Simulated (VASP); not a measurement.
## SiC: G0W0 quasiparticle levels with PBE

Crystal: SiC.

```
CELL_PARAMETERS angstrom
0.00000 2.17900 2.17900
2.17900 0.00000 2.17900
2.17900 2.17900 0.00000
ATOMIC_POSITIONS crystal
Si 0.00000 0.00000 0.00000
C 0.25000 0.25000 0.25000
```

```json
{"Program": "VASP 6.6.1", "Task": "G0W0 quasiparticle levels", "Functional": "PBE", "Potentials or basis": "VASP PAW PBE potentials, release 64 (Si_GW, C_GW)", "Cutoff": "500 eV", "k mesh": "2 × 2 × 2", "Occupations": "gaussian, width 0.01 eV", "Spin": "no spin polarisation", "Dipole correction": "no", "GW scheme": "G0W0", "GW iterations": "1", "Cutoff of the response function": "180", "Frequency points": "48", "Empty bands": "204", "Further INCAR settings": "ALGO = EVGW0; EDIFF = 1e-08; NBANDS = 208"}
```

```
Band gap on the k mesh, mean-field level : 0.94 eV, indirect (least direct gap 4.30 eV)
Quasiparticle gap                        : 1.54 eV
Least direct quasiparticle gap           : 5.09 eV
```

Mean-field levels at points of the mesh, in eV from the valence-band top:
| k point | band 1 | band 2 | band 3 | band 4 | band 5 | band 6 | band 7 | band 8 |
| --- | --- | --- | --- | --- | --- | --- | --- | --- |
| (0.00, 0.00, 0.00) | -15.65 | 0.00 | 0.00 | 0.00 | 6.16 | 6.84 | 6.84 | 6.84 |
| (0.50, 0.00, 0.00) | -11.98 | -8.85 | -1.11 | -1.11 | 5.15 | 6.76 | 6.76 | 9.87 |
| (0.50, 0.50, 0.00) | -10.46 | -8.10 | -3.36 | -3.36 | 0.94 | 3.91 | 13.82 | 13.82 |

It used 11 s of CPU time on 1 thread of AMD EPYC 9R45 (Zen 5) (shared host).

Caveat: the k points lie up to 1.25 Å⁻¹ apart; screening cutoff and mesh are small and nothing is extrapolated, so the quasiparticle values aren't converged. A k mesh can miss the band edges.

Follow-up:

There is a warning in the output of the VASP run above:

```
Automatic setting of frequency mesh for GW failed. Frequency mesh
properly not suitable for determining QP energies. Consider
increasing number of kpoints.
```

The frequency grid, with NOMEGA = 48 and OMEGAMAX left to VASP, is too coarse for a Kohn–Sham gap of 0.94 eV. The warning speaks of k-points, but it appears when OMEGAMAX/NOMEGA is more than about half the Kohn–Sham gap, and a denser frequency grid ends it on the same k mesh.

So the calculation was run again with these lines in the INCAR, all else as before:

```
NOMEGA = 96
OMEGAMAX = 30
```

The warning no longer appears. A third run, with NOMEGA = 192, tests whether that is enough.

|  | first run | second run | third run |
| --- | --- | --- | --- |
| quasiparticle gap (eV) | 1.54 | 1.53 | 1.59 |
| least direct quasiparticle gap (eV) | 5.09 | 5.10 | 5.11 |

The gap is not yet settled: the two finer grids differ by 0.06 eV. VASP's default broadening (CSHIFT) shrinks with the grid's spacing, so finer grids also sharpen the poles, and the three values, 1.53 to 1.59 eV, show the uncertainty from this source. The k mesh, the bands and the response cutoff are unchanged, so this says nothing about their convergence.

All runs used VASP 6.6.1, the later ones in a build with local bug fixes that don't change this comparison. The second took 8.1 s on one core of an Intel Xeon 6975P-C, on a shared host.

Launch command:

```sh
cat potpaw_PBE.64/Si_GW/POTCAR potpaw_PBE.64/C_GW/POTCAR > POTCAR
cp INCAR.step1 INCAR
mpirun -np 1 vasp_std > vasp.out
cp INCAR.step2 INCAR
mpirun -np 1 vasp_std > vasp.out
cp INCAR.step3 INCAR
mpirun -np 1 vasp_std > vasp.out
```
